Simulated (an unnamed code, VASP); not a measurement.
**Cross-check of Ti2NF2 between VASP and the unnamed code**

One calculation is typed for both programs; each brings its own data sets. How far apart do they land? The cell is taken from a series of runs on this material, whose earlier steps may have relaxed, scaled, displaced or heated it; both programs get it as it stands.

Calculated with the unnamed code; plane waves, with VASP 6.6.1 beside it; PBE.

## 1. The structure

The cell holds 5 atoms: 1 N, 2 Ti and 2 F. Cell: a = 3.060 Å, b = 3.060 Å, c = 33.200 Å, α = 90.0°, β = 90.0°, γ = 120.0°. Vacuum lies along c.

## 2. The unnamed code: zone-centre phonons, PBE

The unnamed code runs on its PAW soft_1 files.

Second derivatives magnify differences that forces hide, and they need a tight electronic threshold.

Input file input.yaml:

```yaml
crystal:
  lattice:
    - [3.060259355, 0.0, 0.0]
    - [-1.5301296775, 2.6502623436, 0.0]
    - [0.0, 0.0, 33.2]
  atoms:
    - { symbol: "N", position: [0.0, 0.0, 0.3012048193] }
    - { symbol: Ti, position: [0.3333333333, 0.6666666667, 0.3333194062] }
    - { symbol: Ti, position: [0.6666666667, 0.3333333333, 0.2690902323] }
    - { symbol: F, position: [0.6666666667, 0.3333333333, 0.3709108709] }
    - { symbol: F, position: [0.3333333333, 0.6666666667, 0.2314987677] }
  periodic: [true, true, false]
kpoints:
  mp_grid: { grid: [18, 18, 1] }
hamiltonian:
  xc: pbe
  pseudopotentials: { kind: paw, paw: { folder: soft_1 } }
scf:
  occupations: { method: methfessel_paxton, width: 0.2 }
output:
  eigenvalues: true
phonons:
  method: dfpt
```

The run is started by

```console
dft run input.yaml --threads 4 --pin off --max-ram 16384MiB --backend cpu --events-out ev --progress --plain --runs-dir out
```

Numbers of over 12 decimals in the logs are rounded to 6 here.

The log of the run:

```text
Warning: crystal.symmetry: narrowed to the stabiliser of the run's FFT grids — unitary ops 12 → 6. A phonons.method: dfpt run fills in the rows of the dynamical matrix that it does not solve by its symmetry operations, which is exact only for operations that map its FFT grids onto themselves: filled in by any other, the frequencies could depend on the order in which like atoms are typed, or, by more than the grids' own error, on where the crystal sits among the grids' points. Excluded: 6 operations. The run can therefore solve more perturbations, solve them on more k-points, or both, and cost more. [rest of the remark cut]
Engine: dft, aarch64-unknown-linux-gnu
Pseudopotentials: kind: paw
Pseudopotential: N, paw, valence charge 5, recommended cutoff 420 eV (normal), soft_1/N.paw
Pseudopotential: Ti, paw, valence charge 12, recommended cutoff 420 eV (normal), soft_1/Ti.paw
Pseudopotential: F, paw, valence charge 7, recommended cutoff 420 eV (normal), soft_1/F.paw
Functional definition: PBE
  parameter kappa = 0.804
  parameter beta = 0.066725
  exchange = pbe_x(kappa = kappa, mu = beta*pi^2/3)
  correlation = pbe_c(beta = beta)
Crystal: 5 atoms, lattice volume = 269.268 Å³
Basis set: ecut = 420 eV, 5235 PW (Γ), exchange–correlation on 48×48×450 points (8 copies of the dense FFT grid, shifted against one another)
Bands: 27, of which v1, the nominal top of the filled ones, is band 22 counted from 1 (21 counted from 0)
Symmetry: 12 space group operations
k-points: 91 of 324 (irreducible under 2 space group operations, time reversal used)
Non-local potential: N, projectors of the file, l = 0: 2, l = 1: 2, l = 2: 1
Non-local potential: Ti, projectors of the file, l = 0: 3, l = 1: 2, l = 2: 3, l = 3: 1
Non-local potential: F, projectors of the file, l = 0: 2, l = 1: 2, l = 2: 1
PAW form: soft (Blöchl's): semilocal exchange-correlation on the pseudo side does not see the compensation charge
PAW one-centre angular grid: N, 110 points (default); XC on 64 Gauss nodes
PAW one-centre angular grid: Ti, 590 points (default); XC on 64 Gauss nodes
PAW one-centre angular grid: F, 110 points (default); XC on 64 Gauss nodes
Initial density: superposition of atomic densities (neutral atoms: chi_scale 0, normalization atom)
Initial wavefunctions: pseudopotential atomic-orbital guess
Functional: x = pbe(κ = 0.804, μ = 0.219515), c = pbe(β = 0.066725)
SCF iter   1: F=—  HF=-7011.189530 eV  |F-HF|=—  |Δ(HF+E_count)|=         —  Δρ=6.71e-2  dr2=1.64e1  ethr=3.10e-3  ⟨swp⟩=11.1  Hψ=16992  notcnv=0
preconditioner: auto → LDOS  [metal: Δε(μ)=0.012 eV  Ē_g=9.745 eV  σ=0.200 eV  W_gap=0.05  n_scr=20 (ndim 8)  ℏωp=10.9 eV  f_vac=0.771  D(μ)=1.35/eV (n_scr^D=10)  β→1.0]
SCF iter   2: F=—  HF=-7012.126882 eV  |F-HF|=—  |Δ(HF+E_count)|=   9.37e-1  S|Δr|=    0.00e0  Δρ=9.45e-2  dr2=2.57e1  ethr=3.10e-3  ⟨swp⟩=8.1  Hψ=23973  notcnv=0
automatic band count: the SCF goes on with 32 bands, as 27 were too few: they end inside the smearing window of the response
SCF iter   3: F=—  HF=-7006.984892 eV  |F-HF|=—  |Δ(HF+E_count)|=    5.14e0  S|Δr|=    0.00e0  Δρ=1.54e-2  dr2=3.36e-1  ethr=3.10e-3  ⟨swp⟩=5.3  Hψ=9400  notcnv=0  defer=226
SCF iter   4: F=—  HF=-7006.957009 eV  |F-HF|=—  |Δ(HF+E_count)|=   2.79e-2  S|Δr|=    0.00e0  Δρ=6.00e-3  dr2=1.01e-1  ethr=7.82e-4  ⟨swp⟩=3.3  Hψ=6630  notcnv=0  defer=234
SCF iter   5: F=—  HF=-7006.931875 eV  |F-HF|=—  |Δ(HF+E_count)|=   2.51e-2  S|Δr|=    0.00e0  Δρ=1.81e-3  dr2=1.27e-2  ethr=2.36e-4  ⟨swp⟩=3.2  Hψ=5598  notcnv=0  defer=234
SCF iter   6: F=—  HF=-7006.928736 eV  |F-HF|=—  |Δ(HF+E_count)|=   3.14e-3  S|Δr|=    0.00e0  Δρ=3.79e-4  dr2=3.99e-4  ethr=2.95e-5  ⟨swp⟩=3.5  Hψ=5314  notcnv=0  defer=234
SCF iter   7: F=—  HF=-7006.928740 eV  |F-HF|=—  |Δ(HF+E_count)|=   3.59e-6  S|Δr|=    0.00e0  Δρ=9.39e-5  dr2=1.17e-5  ethr=9.29e-7  ⟨swp⟩=3.3  Hψ=5715  notcnv=0  defer=234
SCF iter   8: F=—  HF=-7006.928748 eV  |F-HF|=—  |Δ(HF+E_count)|=   7.82e-6  S|Δr|=    0.00e0  Δρ=4.60e-5  dr2=7.20e-6  ethr=2.73e-8  ⟨swp⟩=3.9  Hψ=6552  notcnv=0  defer=234
SCF iter   9: F=—  HF=-7006.928748 eV  |F-HF|=—  |Δ(HF+E_count)|=   2.19e-7  S|Δr|=    0.00e0  Δρ=1.32e-5  dr2=5.44e-7  ethr=1.68e-8  ⟨swp⟩=2.4  Hψ=3739  notcnv=0  defer=234
SCF iter  10: F=—  HF=-7006.928738 eV  |F-HF|=—  |Δ(HF+E_count)|=   9.49e-6  S|Δr|=    0.00e0  Δρ=3.51e-6  dr2=1.42e-8  ethr=1.27e-9  ⟨swp⟩=3.1  Hψ=5532  notcnv=0  defer=234
SCF iter  11: F=—  HF=-7006.928738 eV  |F-HF|=—  |Δ(HF+E_count)|=   3.47e-8  S|Δr|=    0.00e0  Δρ=9.98e-7  dr2=1.74e-9  ethr=3.30e-11  ⟨swp⟩=3.8  Hψ=6531  notcnv=0  defer=234
SCF iter  12: F=—  HF=-7006.928738 eV  |F-HF|=—  |Δ(HF+E_count)|=   7.47e-9  S|Δr|=    0.00e0  Δρ=2.23e-7  dr2=9.86e-11  ethr=4.05e-12  ⟨swp⟩=3.0  Hψ=5561  notcnv=0  defer=234
SCF iter  13: F=-7006.928738 eV  HF=-7006.928738 eV  |F-HF|=1.55e-11  |Δ(HF+E_count)|=  3.30e-10  S|Δr|=    0.00e0  Δρ=3.14e-8  dr2=1.12e-12  ethr=1.00e-12  ⟨swp⟩=33.0  Hψ=30775  notcnv=0
SCF 1 converged in 13 iterations: F = -7006.928738 eV  dr2 = 1.12e-12
  greatest PAW one-centre occupation: 0.999 electrons in one spin orbital (limit 2), on the Ti atom at site 2 (counted from 0), in its partial waves of l = 0
DFPT response loops at Γ: preconditioner auto → none (partly filled bands, converged f_vac=0.785); β = 0.50; Broyden in place of MSR1
SCF converged after 13 iterations
Stability not checked: this state was not tested for a lower state beside it, because cold or Methfessel-Paxton smearing, or corrected tetrahedra, fill the levels in a way that the test cannot read (fill_not_monotonic; see scf.lower_state_search)
Free energy (F): -7006.928738 eV
Harris-Foulkes:  -7006.928738 eV  (|F-HF|=1.55e-11)
Internal energy: -7006.927747 eV  (E = F + TS)
E sigma→0 (E₀):  -7006.928491 eV
Entropy (-TS):   -0.000992 eV (-0.198 meV/atom)
Fermi energy:    -4.460136 eV
--- Per-component energies (eV) ---
  E_band       = -1090.524527
  E_kinetic    = 1088.815424
  E_local      = -136119.386359  (includes V_loc(G=0)·N_el)
  E_nonlocal   = 330.951355
  E_hartree    = 67343.726162
  E_xc         = -447.767899
  E_vxc        = -566.616467  (∫ρ·V_xc dr)
  E_paw        = -2621.559601  (= ΣΔE_a)
  E_vpaw       = -511.743006  (= ΣTr[D̂ρ^β])
  E_aug_tail   = 0.002161  (compensation charges beyond the density's cutoff)
  E_ewald      = 63418.291010
  E_smearing   = -0.000992  (= −TS)
  E_closure    = -0.000000  (closes the sum)
  Σ components = -7006.928738   (vs F -7006.928738, Δ=0.00e0)
--- Band table (eV; the first three rows and the last of 91) ---
  k-point 0: bands = [... 18 lower, -9.3329, -9.3329, -5.1296, -5.1296, -4.3434, -3.1304, -3.1304, -3.1255, ... 6 higher]
  k-point 1: bands = [... 18 lower, -9.4241, -9.3602, -5.1840, -5.0774, -4.3460, -3.2164, -3.1323, -3.0605, ... 6 higher]
  k-point 2: bands = [... 18 lower, -9.5704, -9.4325, -5.3426, -4.9280, -4.3352, -3.3040, -3.1130, -3.0844, ... 6 higher]
  k-point 90: bands = [... 18 lower, -10.2862, -9.7800, -5.3898, -4.8018, -3.2720, -2.9586, -2.7942, -2.4624, ... 6 higher]
  ° read free of the cell's end (the report's vacuum.weakly_bound_levels)
--- Phonons (Γ-DFPT): 10 representative perturbations + reference, on 91 of 324 k-points (Σ response iterations 54) ---
  ASR residual: 4.058e-5 → 0.000e0 eV/Å²; symmetrization residual: 5.509e-6 eV/Å²
  The last average, over the group as it would stand without the narrowing to the FFT grids, took up to 1.199e-6 eV/Å² of the zone centre's force constants
  ASR residual per site (eV/Å²): 4.06e-5 6.05e-6 8.72e-6 2.41e-6 1.81e-6
  Γ frequencies (cm⁻¹): 0.00 0.00 0.00 192.35 192.35 262.18 266.51 266.51 284.38 284.38 451.86 499.33 576.68 658.53 658.53
  non-analytic LO–TO correction: not included (Born effective charges unavailable; polar crystals: no LO–TO splitting at Γ)
```

Elapsed: 4.6 min, on 4 threads of Arm Neoverse V1, shared host; peak memory 2.5 GiB.

## 3. VASP: zone-centre phonons, PBE

The same cell, functional, mesh and smearing now go to VASP, with its own data sets.

Lines of VASP's logs that name or quote its potential files are left out.

Input file INCAR:

```
SYSTEM = Ti2NF2
PREC = Accurate
ENCUT = 600
EDIFF = 1E-08
NELM = 120
ISMEAR = 1
SIGMA = 0.2
LREAL = .FALSE.
ALGO = Normal
GGA = PE
NBANDS = 27
LASPH = .TRUE.
LORBIT = 11
LWAVE = .FALSE.
LCHARG = .FALSE.
ISIF = 2
LDIPOL = .TRUE.
IDIPOL = 3
DIPOL = 0.5 0.5 0.301
LVHAR = .TRUE.
IBRION = 8
GGA_COMPAT = .FALSE.
NELMDL = -8
KPAR = 2
```

Input file POSCAR:

```
Ti2NF2
1.0
    3.0602593550      0.0000000000      0.0000000000
   -1.5301296775      2.6502623436      0.0000000000
    0.0000000000      0.0000000000     33.2000000000
N Ti F
1 2 2
Direct
    0.0000000000      0.0000000000      0.3012048193
    0.3333333333      0.6666666667      0.3333194062
    0.6666666667      0.3333333333      0.2690902323
    0.6666666667      0.3333333333      0.3709108709
    0.3333333333      0.6666666667      0.2314987677
```

Input file KPOINTS:

```
Automatic mesh
0
Gamma
18 18 1
0 0 0
```

PAW data sets: N, Ti_sv and F (PBE family, release 64).

The run is started by

```console
mpirun -np 2 vasp_std
```

The log of the run:

```text
[banner, memory and clock lines left out]
running    2 mpi-ranks, on    1 nodes
 distrk:  each k-point on    1 cores,    2 groups
 distr:  one band on    1 cores,    1 groups

 POSCAR found type information on POSCAR N TiF
 POSCAR found :  3 types and       5 ions
 LDA part: xc-table for (Slater+PW92), standard interpolation
 POSCAR, INCAR and KPOINTS ok, starting setup
 FFT: planning ... GRIDC
 FFT: planning ... GRID_SOFT
 FFT: planning ... GRID
 WAVECAR not read
 entering main loop
       N       E                     dE             d eps       ncg     rms          rms(c)
DAV:   1     0.548236303327E+03    0.54824E+03   -0.22679E+04  2366   0.151E+03
DAV:   2     0.369323634335E+02   -0.51130E+03   -0.50258E+03  2525   0.428E+02
DAV:   3    -0.419041532765E+02   -0.78837E+02   -0.78332E+02  2839   0.173E+02
DAV:   4    -0.481106939909E+02   -0.62065E+01   -0.61935E+01  3360   0.466E+01
DAV:   5    -0.485792363677E+02   -0.46854E+00   -0.46848E+00  2939   0.825E+00
DAV:   6    -0.485928498041E+02   -0.13613E-01   -0.13613E-01  3233   0.183E+00
DAV:   7    -0.485934285861E+02   -0.57878E-03   -0.57878E-03  2931   0.267E-01
DAV:   8    -0.485934360903E+02   -0.75042E-05   -0.75037E-05  3276   0.406E-02    0.231E+01
DAV:   9    -0.401449714896E+02    0.84485E+01   -0.57269E+01  2722   0.659E+01    0.751E+00
DAV:  10    -0.401309894047E+02    0.13982E-01   -0.49116E+00  2843   0.171E+01    0.503E+00
DAV:  11    -0.401097555375E+02    0.21234E-01   -0.76569E-01  2355   0.501E+00    0.122E+00
DAV:  12    -0.400793788940E+02    0.30377E-01   -0.32224E-01  2865   0.291E+00    0.714E-01
DAV:  13    -0.400757901787E+02    0.35887E-02   -0.19361E-02  2582   0.135E+00    0.367E-01
DAV:  14    -0.400730512156E+02    0.27390E-02   -0.69683E-03  2373   0.491E-01    0.753E-02
[...]
DAV:  25    -0.400733942444E+02   -0.22735E-05   -0.42187E-08  2164   0.139E-03    0.338E-04
DAV:  26    -0.400733953853E+02   -0.11409E-05   -0.11760E-08  1802   0.545E-04    0.156E-04
DAV:  27    -0.400733958355E+02   -0.45019E-06   -0.10669E-08  1669   0.678E-04    0.130E-04
DAV:  28    -0.400733959616E+02   -0.12615E-06   -0.15071E-09  1448   0.328E-04    0.573E-05
DAV:  29    -0.400733960378E+02   -0.76149E-07   -0.73552E-10  1358   0.219E-04    0.496E-05
DAV:  30    -0.400733960585E+02   -0.20686E-07    0.10991E-10  1125   0.113E-04    0.270E-05
DAV:  31    -0.400733960740E+02   -0.15497E-07    0.20914E-10  1113   0.798E-05    0.982E-06
DAV:  32    -0.400733960826E+02   -0.86411E-08    0.25542E-10  1107   0.510E-05
   1 F= -.40073396E+02 E0= -.40073064E+02  d E =-.995907E-03
 Linear response reoptimize wavefunctions to high precision
DAV:   1    -0.400733960884E+02   -0.58208E-08    0.26708E-10  1257   0.311E-05
DAV:   2    -0.400733960885E+02   -0.58208E-10    0.28596E-10  1131   0.157E-05
 Linear response DOF=           6
 Linear response progress:
  Degree of freedom:   1/  6
       N       E                     dE             d eps       ncg     rms          rms(c)
RMM:   1    -0.238782863821E+00   -0.23878E+00    0.74790E-02 11410   0.240E+00
RMM:   2    -0.227969616606E+00    0.10813E-01   -0.22831E-02  9508   0.718E-01    0.200E-01
RMM:   3    -0.229959703331E+00   -0.19901E-02   -0.75044E-03 11265   0.287E-01    0.111E-01
RMM:   4    -0.231583835285E+00   -0.16241E-02   -0.21806E-03 11479   0.165E-01    0.323E-02
RMM:   5    -0.231908517033E+00   -0.32468E-03   -0.50151E-04 12163   0.705E-02    0.101E-02
RMM:   6    -0.231953452903E+00   -0.44936E-04   -0.12123E-04 12184   0.345E-02    0.329E-03
RMM:   7    -0.231938290180E+00    0.15163E-04   -0.36602E-05 12490   0.184E-02    0.161E-03
RMM:   8    -0.231955850621E+00   -0.17560E-04   -0.13563E-05 11952   0.107E-02    0.863E-04
RMM:   9    -0.231952182731E+00    0.36679E-05   -0.15191E-05 12550   0.662E-03    0.429E-04
RMM:  10    -0.231952924685E+00   -0.74195E-06   -0.80217E-06 12548   0.404E-03    0.379E-04
RMM:  11    -0.231953054652E+00   -0.12997E-06   -0.60509E-06 12865   0.256E-03    0.364E-04
[...]
RMM:  25    -0.680737799539E+00    0.53933E-07   -0.19874E-08 22404   0.193E-04    0.235E-05
RMM:  26    -0.680737799264E+00    0.27495E-09   -0.74922E-08 22920   0.179E-04    0.269E-05
 first order change of Fermi-energy  -0.13854E-03
 force on displaced ion       2 direction 1 : -12.098   0.004  -0.000
 Linear response progress:
  Degree of freedom:   4/  6
       N       E                     dE             d eps       ncg     rms          rms(c)
RMM:   1    -0.936863030269E+00   -0.93686E+00   -0.23956E-01  2199   0.106E+02
RMM:   2    -0.906971342572E+00    0.29892E-01   -0.20406E-01  3383   0.453E+00    0.126E+00
RMM:   3    -0.125153304475E+01   -0.34456E+00   -0.53336E-01  3982   0.441E+00    0.495E+00
RMM:   4    -0.879764853421E+00    0.37177E+00   -0.18171E-01  3706   0.306E+00    0.544E-01
RMM:   5    -0.873033205757E+00    0.67316E-02   -0.33436E-02  4504   0.101E+00    0.143E-01
RMM:   6    -0.873981813840E+00   -0.94861E-03   -0.92892E-03  4690   0.394E-01    0.619E-02
RMM:   7    -0.874892790094E+00   -0.91098E-03   -0.21744E-03  4787   0.218E-01    0.380E-02
RMM:   8    -0.875706579073E+00   -0.81379E-03   -0.73084E-04  4688   0.133E-01    0.153E-02
RMM:   9    -0.875953248020E+00   -0.24667E-03   -0.32158E-04  4985   0.721E-02    0.850E-03
RMM:  10    -0.876207787679E+00   -0.25454E-03   -0.98091E-05  4828   0.437E-02    0.442E-03
RMM:  11    -0.876367082179E+00   -0.15929E-03   -0.50384E-05  4835   0.288E-02    0.209E-03
RMM:  12    -0.876419384088E+00   -0.52302E-04   -0.22983E-05  4913   0.182E-02    0.171E-03
RMM:  13    -0.876517559456E+00   -0.98175E-04   -0.51540E-06  4738   0.140E-02    0.964E-04
RMM:  14    -0.876554883565E+00   -0.37324E-04   -0.23813E-06  4918   0.940E-03    0.853E-04
[...]
RMM:  23    -0.876584731814E+00    0.38456E-07    0.99990E-07  5169   0.729E-04    0.416E-05
RMM:  24    -0.876583771623E+00    0.96019E-06    0.87270E-07  4622   0.650E-04    0.489E-05
RMM:  25    -0.876583542933E+00    0.22869E-06    0.90738E-07  4797   0.544E-04    0.668E-05
RMM:  26    -0.876583378087E+00    0.16485E-06    0.80796E-07  4782   0.477E-04    0.910E-05
RMM:  27    -0.876583362708E+00    0.15379E-07    0.78912E-07  5114   0.415E-04    0.110E-04
RMM:  28    -0.876583354905E+00    0.78036E-08    0.76997E-07  5009   0.365E-04    0.113E-04
RMM:  29    -0.876583385753E+00   -0.30849E-07    0.68220E-07  5100   0.327E-04    0.123E-04
RMM:  30    -0.876583373357E+00    0.12397E-07    0.65353E-07  4899   0.299E-04    0.124E-04
 first order change of Fermi-energy   0.51024E+01
 force on displaced ion       2 direction 3 :  -0.000  -0.000 -41.252
 Linear response progress:
  Degree of freedom:   5/  6
       N       E                     dE             d eps       ncg     rms          rms(c)
RMM:   1    -0.536516398106E+00   -0.53652E+00    0.48063E-01 18449   0.359E+00
RMM:   2    -0.520724327843E+00    0.15792E-01   -0.18583E-02 15458   0.784E-01    0.107E-01
RMM:   3    -0.522674213171E+00   -0.19499E-02   -0.29171E-03 19393   0.229E-01    0.614E-02
[... 11 lines left out ...]
RMM:  15    -0.524525415906E+00    0.20114E-08   -0.61357E-07 22742   0.653E-04    0.119E-04
RMM:  16    -0.524525575907E+00   -0.16000E-06   -0.51598E-07 22406   0.523E-04    0.107E-04
RMM:  17    -0.524525615770E+00   -0.39863E-07   -0.42150E-07 23248   0.428E-04    0.119E-04
RMM:  18    -0.524525646049E+00   -0.30279E-07   -0.36396E-07 21620   0.366E-04    0.109E-04
 first order change of Fermi-energy   0.42266E-04
 force on displaced ion       4 direction 1 :  -3.794   0.001   0.000
 Linear response progress:
  Degree of freedom:   6/  6
       N       E                     dE             d eps       ncg     rms          rms(c)
RMM:   1    -0.734428538013E+00   -0.73443E+00   -0.57837E-02  5283   0.668E+00
RMM:   2    -0.578424515963E+00    0.15600E+00   -0.15086E-01  3504   0.243E+00    0.754E-01
RMM:   3    -0.692509315792E+00   -0.11408E+00   -0.18738E-01  4227   0.273E+00    0.293E+00
RMM:   4    -0.565534024564E+00    0.12698E+00   -0.85574E-02  3435   0.181E+00    0.323E-01
RMM:   5    -0.562694948297E+00    0.28391E-02   -0.10923E-02  3805   0.563E-01    0.549E-02
RMM:   6    -0.562991264012E+00   -0.29632E-03   -0.13861E-03  4297   0.170E-01    0.339E-02
RMM:   7    -0.563234506832E+00   -0.24324E-03   -0.39743E-04  4376   0.794E-02    0.304E-02
RMM:   8    -0.563281763444E+00   -0.47257E-04   -0.76866E-05  4255   0.499E-02    0.561E-03
RMM:   9    -0.563274292277E+00    0.74712E-05   -0.79666E-05  4998   0.242E-02    0.393E-03
RMM:  10    -0.563270566662E+00    0.37256E-05    0.97316E-06  4750   0.135E-02    0.170E-03
RMM:  11    -0.563276174240E+00   -0.56076E-05   -0.40111E-05  4785   0.866E-03    0.928E-04
RMM:  12    -0.563280162391E+00   -0.39882E-05   -0.44121E-06  4956   0.560E-03    0.745E-04
RMM:  13    -0.563281172144E+00   -0.10098E-05   -0.90170E-06  4809   0.435E-03    0.505E-04
RMM:  14    -0.563282514748E+00   -0.13426E-05    0.93864E-06  5097   0.283E-03    0.216E-04
[...]
RMM:  40    -0.563280015012E+00   -0.49736E-09    0.32358E-07  3274   0.762E-05    0.760E-06
RMM:  41    -0.563280015752E+00   -0.73951E-09    0.26544E-07  3223   0.750E-05    0.831E-06
RMM:  42    -0.563280016301E+00   -0.54976E-09    0.28192E-07  3213   0.739E-05    0.906E-06
RMM:  43    -0.563280017741E+00   -0.14401E-08    0.26835E-07  3220   0.728E-05    0.107E-05
RMM:  44    -0.563280021001E+00   -0.32601E-08    0.28197E-07  3283   0.713E-05    0.120E-05
RMM:  45    -0.563280019879E+00    0.11221E-08    0.27552E-07  3305   0.702E-05    0.125E-05
RMM:  46    -0.563280020154E+00   -0.27523E-09    0.36955E-07  3075   0.693E-05    0.129E-05
RMM:  47    -0.563280020640E+00   -0.48535E-09    0.28155E-07  3064   0.686E-05    0.133E-05
 first order change of Fermi-energy  -0.32106E+01
 force on displaced ion       4 direction 3 :  -0.000  -0.000  -7.908
 Linear response finished
```

## Going back: the dipole correction in a response run

The input of VASP's phonon run in step 3 combines linear response (IBRION = 8) with the dipole correction (LDIPOL). VASP doesn't warn of that, but in this version the combination can spoil the modes that move atoms along the normal. The modes show it: a free slab can be moved in any direction at no cost, so three of them must be zero, yet only two lie within 10 cm⁻¹ of zero.

The rerun leaves the dipole correction out. Changes to INCAR:

```diff
-LDIPOL = .TRUE.
-IDIPOL = 3
-DIPOL = 0.5 0.5 0.301
-LVHAR = .TRUE.
-KPAR = 2
+KPAR = 16
```

KPAR shares the k points among the ranks. The runs side by side:

| run | LDIPOL |
| --- | --- |
| first run | on |
| rerun | off |
| finite displacements | on |

The modes in cm⁻¹, with imaginary ones negative and each column sorted, so that a row need not be the same vibration throughout:

| no. | first run | rerun | finite displacements | unnamed code, unchanged |
| --- | --- | --- | --- | --- |
| 1 | -465.5 | -0.2 | -0.1 | 0.0 |
| 2 | -0.1 | -0.2 | -0.1 | 0.0 |
| 3 | -0.1 | -0.2 | -0.1 | 0.0 |
| 4 | 192.0 | 192.0 | 193.4 | 192.3 |
| 5 | 192.0 | 192.0 | 193.4 | 192.3 |
| 6 | 261.2 | 263.0 | 263.3 | 262.2 |
| 7 | 270.0 | 270.2 | 270.6 | 266.5 |
| 8 | 270.0 | 270.2 | 270.6 | 266.5 |
| 9 | 287.8 | 287.8 | 288.6 | 284.4 |
| 10 | 287.8 | 287.8 | 288.6 | 284.4 |
| 11 | 469.2 | 469.3 | 453.1 | 451.9 |
| 12 | 500.8 | 501.0 | 501.5 | 499.3 |
| 13 | 660.8 | 579.2 | 578.1 | 576.7 |
| 14 | 660.8 | 660.9 | 660.9 | 658.5 |
| 15 | 681.6 | 660.9 | 660.9 | 658.5 |

Finite displacements (IBRION = 6) are an independent check, and do work with the dipole correction. Row by row, the rerun and that check differ most at no. 11 (469.3 against 453.1 cm⁻¹). Where the two methods differ, the frequency stays in doubt. The first run was on 2 MPI ranks of Intel Xeon Platinum 8488C (Sapphire Rapids), shared host. The new runs used another build of VASP 6.6.1, on 16 MPI ranks of AMD EPYC (Zen 4) in a virtual machine, shared host.

Row by row, the first run and the rerun differ most at no. 1 (-465.5 against -0.2 cm⁻¹), no. 13 (660.8 against 579.2 cm⁻¹) and no. 15 (681.6 against 660.9 cm⁻¹). Row by row, the rerun and the unnamed code differ most at no. 11 (469.3 against 451.9 cm⁻¹). The new values replace the first ones. The other numbers above are still those of the first settings.

(Continued in part 2 of 2.)

[Lines on the potential files, build, host, timing and source positions are cut from VASP's logs without a mark.]

[Logs are printed without paths, hosts, clocks, repeated set-up lines and the standing remarks that a program may print on its own settings, such as how far it seeks lower states.]

[Hosts, paths, dates, database ids (printed as entryN), source tags and the programs' standing remarks are cut or masked in the printed files.]

[VASP runs that did not converge can be left out without a line of their own.]
